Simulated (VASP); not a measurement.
# Gd3PbC (Pm-3m) in VASP: notebook

Gd3PbC is run at these levels: revPBE, RPBE, PBEsol; tasks: single point.

All numbers are computed with VASP 6.6.1; they aren't measurements. Logs are shortened: lines on timing, memory, paths and dates and some standing lists are left out, and cuts for length are marked.

**1. The cell of the first run**

Symmetry: Pm-3m, No. 221, cubic system. The conventional cell has a = 5.789 Å, b = 5.789 Å, c = 5.789 Å, α = 90.00°, β = 90.00°, γ = 90.00°. Gd (site symmetry 4/mmm) has 2 Pb at 2.89 Å within 3.8 Å. Within 3.8 Å of Pb (site symmetry m-3m) lie 6 Gd at 2.89 Å. Within 5.4 Å of C (site symmetry m-3m) lie 12 Gd at 4.09 Å and 8 Pb at 5.01 Å.

**2. Single point, revPBE, collinear spin, ferromagnetic start**

The input, INCAR:

```
PREC     = Accurate       # precision mode
ENCUT    = 520            # plane-wave cutoff, eV
EDIFF    = 1E-6           # SCF threshold, eV
ISMEAR   = -1             # smearing method
SIGMA    = 0.1            # smearing width, eV
LREAL    = F              # projectors in reciprocal space
LASPH    = T              # aspherical terms in the spheres
NELM     = 150            # most SCF steps
ALGO     = Normal         # electronic algorithm
ISIF     = 2              # what is computed and relaxed
LWAVE    = F              # write WAVECAR
LCHARG   = F              # write CHGCAR
ISPIN    = 2              # spin polarisation
MAGMOM   = 9.1 9.1 9.1 0 0 # initial moments
LORBIT   = 11             # projections on sites
LMAXMIX  = 6              # l up to which the mixer works
GGA      = RE             # functional
NBANDS   = 48             # bands
```

The input, KPOINTS:

```
regular mesh
0
Gamma
  5 5 5
```

The input, POSCAR:

```
Gd3PbC
1.0
    5.7887330000      0.0000000000      0.0000000000
    0.0000000000      5.7887330000      0.0000000000
    0.0000000000      0.0000000000      5.7887330000
Gd Pb C
3 1 1
Direct
    0.0000000000      0.5000000000      0.5000000000
    0.5000000000      0.5000000000      0.0000000000
    0.5000000000      0.0000000000      0.5000000000
    0.5000000000      0.5000000000      0.5000000000
    0.0000000000      0.0000000000      0.0000000000
```

Potentials or basis: VASP PAW PBE potentials, release 64 (Gd, Pb_d, C).

The run is started by

```bash
$ cat potpaw_PBE.64/Gd/POTCAR potpaw_PBE.64/Pb_d/POTCAR potpaw_PBE.64/C/POTCAR > POTCAR
$ mpirun -np 1 vasp_std > vasp.out
```

OUTCAR:

```text
PREC = Accurate
   ENCUT = 520
   EDIFF = 1E-6
   ISMEAR = -1
   LREAL = F
   LASPH = T
   NELM = 150
   ISIF = 2
   ISPIN = 2
   LORBIT = 11
   GGA = RE

 ion  position               nearest neighbor table
   1  0.000  0.500  0.500-   4 2.89   4 2.89
   2  0.500  0.500  0.000-   4 2.89   4 2.89
   3  0.500  0.000  0.500-   4 2.89   4 2.89
   4  0.500  0.500  0.500-   1 2.89   2 2.89   3 2.89   2 2.89   3 2.89   1 2.89
   5  0.000  0.000  0.000-

  LATTYP: Found a simple cubic cell.
 ALAT       =     5.7887330000

  Lattice vectors:

 A1 = (   5.7887330000,   0.0000000000,   0.0000000000)
 A2 = (   0.0000000000,   5.7887330000,   0.0000000000)
 A3 = (   0.0000000000,   0.0000000000,   5.7887330000)

Analysis of symmetry for initial positions (statically):
=====================================================================
 Subroutine PRICEL returns:
 Original cell was already a primitive cell.

 Routine SETGRP: Setting up the symmetry group for a
 simple cubic supercell.

 Subroutine GETGRP returns: Found 48 space group operations
 (whereof 48 operations were pure point group operations)
 out of a pool of 48 trial point group operations.

The static configuration has the point symmetry O_h .

Analysis of symmetry for dynamics (positions and initial velocities):
=====================================================================
 Subroutine PRICEL returns:
 Original cell was already a primitive cell.

 Routine SETGRP: Setting up the symmetry group for a
 simple cubic supercell.

 Subroutine GETGRP returns: Found 48 space group operations
 (whereof 48 operations were pure point group operations)
 out of a pool of 48 trial point group operations.

The dynamic configuration has the point symmetry O_h .

Analysis of structural, dynamic, and magnetic symmetry:
=====================================================================
 Subroutine PRICEL returns:
 Original cell was already a primitive cell.

 Routine SETGRP: Setting up the symmetry group for a
 simple cubic supercell.

 Subroutine GETGRP returns: Found 48 space group operations
 (whereof 48 operations were pure point group operations)
 out of a pool of 48 trial point group operations.

The overall configuration has the point symmetry O_h .

 Subroutine INISYM returns: Found 48 space group operations
 (whereof 48 operations are pure point group operations),
 and found     1 'primitive' translations

----------------------------------------------------------------------------------------

                                     Primitive cell

  volume of cell :     193.9771

  direct lattice vectors                    reciprocal lattice vectors
     5.788733000  0.000000000  0.000000000     0.172749374  0.000000000  0.000000000
     0.000000000  5.788733000  0.000000000     0.000000000  0.172749374  0.000000000
     0.000000000  0.000000000  5.788733000     0.000000000  0.000000000  0.172749374

  length of vectors
     5.788733000  5.788733000  5.788733000     0.172749374  0.172749374  0.172749374

  position of ions in fractional coordinates (direct lattice)
     0.000000000  0.500000000  0.500000000
     0.500000000  0.500000000  0.000000000
     0.500000000  0.000000000  0.500000000
     0.500000000  0.500000000  0.500000000
     0.000000000  0.000000000  0.000000000

  ion indices of the primitive-cell ions
   primitive index   ion index
                 1           1
                 2           2
                 3           3
                 4           4
                 5           5

----------------------------------------------------------------------------------------

 KPOINTS: regular mesh

Automatic generation of k-mesh.
 Grid dimensions read from file:
 generate k-points for:    5    5    5

 Generating k-lattice:

  Cartesian coordinates                     Fractional coordinates (reciprocal lattice)
     0.034549875  0.000000000  0.000000000     0.200000000  0.000000000  0.000000000
     0.000000000  0.034549875  0.000000000     0.000000000  0.200000000  0.000000000
     0.000000000  0.000000000  0.034549875     0.000000000  0.000000000  0.200000000

  Length of vectors
     0.034549875  0.034549875  0.034549875

  Shift w.r.t. Gamma in fractional coordinates (k-lattice)
     0.000000000  0.000000000  0.000000000

 Subroutine IBZKPT returns following result:
 ===========================================

 Found     10 irreducible k-points:

 Following reciprocal coordinates:
            Coordinates               Weight
  0.000000  0.000000  0.000000      1.000000
  0.200000  0.000000  0.000000      6.000000
  0.400000  0.000000  0.000000      6.000000
  0.200000  0.200000  0.000000     12.000000
  0.400000  0.200000  0.000000     24.000000
  0.400000  0.400000  0.000000     12.000000
  0.200000  0.200000  0.200000      8.000000
  0.400000  0.200000  0.200000     24.000000
  0.400000  0.400000  0.200000     24.000000
  0.400000  0.400000  0.400000      8.000000
   k-points           NKPTS =     10   k-points in BZ     NKDIM =     10   number of bands    NBANDS=     48
   number of dos      NEDOS =    301   number of ions     NIONS =      5
   total plane-waves  NPLWV = 110592
   dimension x,y,z NGX =    48 NGY =   48 NGZ =   48
   dimension x,y,z NGXF=    96 NGYF=   96 NGZF=   96
   ions per type =               3   1   1
   NGX,Y,Z   is equivalent  to a cutoff of  13.79, 13.79, 13.79 a.u.
   NGXF,Y,Z  is equivalent  to a cutoff of  27.57, 27.57, 27.57 a.u.
 SYSTEM =  unknown system
   PREC   = accura    normal or accurate (medium, high low for compatibility)
   ISTART =      0    job   : 0-new  1-cont  2-samecut
   ICHARG =      2    charge: 1-file 2-atom 10-const
   ISPIN  =      2    spin polarized calculation?
   LNONCOLLINEAR =      F non collinear calculations
   LSORBIT =      F    spin-orbit coupling
   LASPH  =      T    aspherical Exc in radial PAW
   ENCUT  =  520.0 eV  38.22 Ry    6.18 a.u.  10.76 10.76 10.76*2*pi/ulx,y,z
   NELM   =    150;   NELMIN=  2; NELMDL= -5     # of ELM steps
   EDIFF  = 0.1E-05   stopping-criterion for ELM
   LREAL  =      F    real-space projection
   EDIFFG = 0.1E-04   stopping-criterion for IOM
   NSW    =      0    number of steps for IOM
   IBRION =     -1    ionic relax: 0-MD 1-quasi-New 2-CG
   NFREE  =      0    steps in history (QN), initial steepest desc. (CG)
   ISIF   =      2    stress and relaxation
   ISYM   =      2    0-nonsym 1-usesym 2-fastsym
   POTIM  = 0.5000    time-step for ionic-motion
   TEBEG  =    0.0;   TEEND  =   0.0 temperature during run
   PSTRESS=    0.0 pullay stress
   NELECT =      72.0000    total number of electrons
   NUPDOWN=      -1.0000    fix difference up-down
   EMIN   =  10.00;   EMAX   =-10.00  energy-range for DOS
   EFERMI =   0.00;   METHOD = LEGACY
   ISMEAR =    -1;   SIGMA  =   0.10  broadening in eV -4-tet -1-fermi 0-gaus
   EFERMI_NEDOS =   21; number of points for ismear=-14 and -15
   IALGO  =     38    algorithm
   IMIX   =      4    mixing-type and parameters
     AMIX     =   0.40;   BMIX     =  1.00
     AMIX_MAG =   1.60;   BMIX_MAG =  1.00
  volume/ion in A,a.u.               =      38.80       261.80
  Fermi-wavevector in a.u.,A,eV,Ry     =   1.176528  2.223315 18.833420  1.384217
  Thomas-Fermi vector in A             =   2.312890
   LORBIT       =     11    0 simple, 1 ext, 2 COOP (PROOUT), +10 PAW based schemes
   GGA     = RE    functional components
   LHFCALC =     F    Hartree Fock is set to
   AEXX    =    0.0000 exact exchange contribution
   IVDW    =     0    specifies the selected vdW correction
   LEPSILON=     F    determine dielectric tensor
   LRPA    =     F    only Hartree local field effects (RPA)
 spin polarized calculation
  energy-cutoff  :      520.00
  volume of cell :      193.98
 maximum number of plane-waves:      5238
 NGX is ok and might be reduce to    48
   NGX = 21   NGY = 21   NGZ = 21

 number of electron      72.0000035 magnetization      20.9687510

 Free energy of the ion-electron system (eV)
  ---------------------------------------------------
  ext. energy  EPLUGINS =         0.00000000
  ---------------------------------------------------
  free energy    TOTEN  =       -39.44109668 eV

  energy without entropy =      -39.10856521  energy(sigma->0) =      -39.27483095

 E-fermi :   2.0429     XC(G=0):  -8.3249

 val. band max:        2.0032775114   @ k =   0.4000   0.0000   0.0000
 cond. band min:       2.0534776390   @ k =   0.2000   0.2000   0.2000
 fundamental gap:      0.0502001276
 Fermi energy:         2.0429173560

 spin component 1

 k-point     1 :       0.0000    0.0000    0.0000
  band No.  band energies     occupation
      1     -43.7288      1.00000
      2     -43.7174      1.00000
      3     -43.7174      1.00000
      4     -21.2684      1.00000
      5     -21.2684      1.00000
      6     -21.2684      1.00000
[... 499 lines left out ...]
     47       2.4153      0.02358
     48       2.7102      0.00126
 Fermi energy:         2.0429173560

 spin component 2

 k-point     1 :       0.0000    0.0000    0.0000
  band No.  band energies     occupation
      1     -40.5536      1.00000
      2     -40.5383      1.00000
      3     -40.5383      1.00000
      4     -19.0090      1.00000
      5     -19.0090      1.00000
      6     -19.0090      1.00000
[... 499 lines left out ...]
     47       3.1771      0.00001
     48       3.7658      0.00000

------------------------ aborting loop because EDIFF is reached ----------------------------------------

  FORCE on cell =-STRESS in cart. coord.  units (eV):
  Direction    XX          YY          ZZ          XY          YZ          ZX
  --------------------------------------------------------------------------------------
  -------------------------------------------------------------------------------------
  Total        1.8942974      1.8942974      1.8942974      0.0000000     -0.0000000     -0.0000000
  in kB       15.6461753     15.6461753     15.6461753      0.0000000     -0.0000000     -0.0000000
  external PRESSURE =      15.6461753 kB  Pullay stress =       0.0000000 kB

 VOLUME and BASIS-vectors are now :
 -----------------------------------------------------------------------------
  energy-cutoff  :      520.00
  volume of cell :      193.98
      direct lattice vectors                 reciprocal lattice vectors
     5.788733000  0.000000000  0.000000000     0.172749374  0.000000000  0.000000000
     0.000000000  5.788733000  0.000000000     0.000000000  0.172749374  0.000000000
     0.000000000  0.000000000  5.788733000     0.000000000  0.000000000  0.172749374

 POSITION                                       TOTAL-FORCE (eV/Angst)
 -----------------------------------------------------------------------------------
      0.00000      2.89437      2.89437         0.000000      0.000000      0.000000
      2.89437      2.89437      0.00000         0.000000      0.000000      0.000000
      2.89437      0.00000      2.89437         0.000000      0.000000      0.000000
      2.89437      2.89437      2.89437         0.000000      0.000000      0.000000
      0.00000      0.00000      0.00000         0.000000      0.000000      0.000000
 -----------------------------------------------------------------------------------
    total drift:                                0.000000     -0.000000     -0.000000

  FREE ENERGIE OF THE ION-ELECTRON SYSTEM (eV)
  ---------------------------------------------------
  free  energy   TOTEN  =       -39.4410966849 eV

  energy  without entropy=      -39.1085652131  energy(sigma->0) =      -39.27483095

 total charge

# of ion       s       p       d       f       tot
--------------------------------------------------
    1        2.039   5.605   0.444   7.132  15.220
    2        2.039   5.605   0.444   7.132  15.220
    3        2.039   5.605   0.444   7.132  15.220
    4        1.287   1.468   9.771   0.000  12.526
    5        1.004   0.988   0.000   0.000   1.992
--------------------------------------------------
tot          8.408  19.272  11.102  21.395  60.177

 magnetization (x)

# of ion       s       p       d       f       tot
--------------------------------------------------
    1        0.004  -0.077   0.176   6.668   6.771
    2        0.004  -0.077   0.176   6.668   6.771
    3        0.004  -0.077   0.176   6.668   6.771
    4       -0.012  -0.067   0.023   0.000  -0.057
    5       -0.015  -0.507   0.000   0.000  -0.522
--------------------------------------------------
tot         -0.014  -0.806   0.551  20.004  19.735
```

Wall time 17 min (1 thread of Intel Xeon Platinum 8488C (Sapphire Rapids), shared host); peak memory 0.51 GiB.

What came out:

```
Free energy                                           : -39.4411 eV
Pressure                                              : 1.6 GPa
Net moment                                            : 20.97 μB per cell
Site moments                                          : Gd +6.77; Pb -0.06; C -0.52 μB
Valence electrons inside the program's atomic spheres : Gd 15.22; Pb 12.53; C 1.99
```

Caveat: the highest band isn't always empty, so the run may have too few bands; the PAW data sets were made with another functional, which shifts forces and pressure a little; spin-orbit coupling is left out, which moves the levels of the heavy elements; semilocal functionals describe open f shells poorly, which spoils levels, moments and volumes.

[end of part 1 of 2]

Refining the calculation:

The output of the VASP run above holds a warning:

```
Your highest band is occupied at some k-points! Unless you are
performing a calculation for an insulator or semiconductor, without
unoccupied bands, you have included TOO FEW BANDS!! Please increase
the parameter NBANDS in file INCAR to ensure that the highest band
is unoccupied at all k-points. It is always recommended to include
a few unoccupied bands to accelerate the convergence of
molecular-dynamics runs (even for insulators or semiconductors),
since the presence of unoccupied bands improves wavefunction
prediction and helps to suppress 'band-crossings'.
```

With 48 bands the highest one wasn't always empty. A run without an empty band can't tell whether further states should be occupied, and if they should, its results are off.

The run was repeated with this line in the INCAR, all else as before:

```
NBANDS = 68
```

The warning no longer appears.

|  | first run | second run |
| --- | --- | --- |
| energy per atom, σ → 0 (eV) | -7.8550 | -7.8582 |
| pressure (GPa) | 1.56 | 1.50 |
| size of the cell's net moment (μB) | 20.97 | 21.03 |

With the change the energy per atom falls by 0.0032 eV and the net moment rises by 0.06 μB. As far as this setting goes, the second run's values are the better ones. The other settings and the input cell are as before, and weren't tested.

Both runs used VASP 6.6.1, the later one in a build with local bug fixes that don't change this comparison. The second took 12 min on one core of an Intel Xeon 6975P-C, on a shared host.
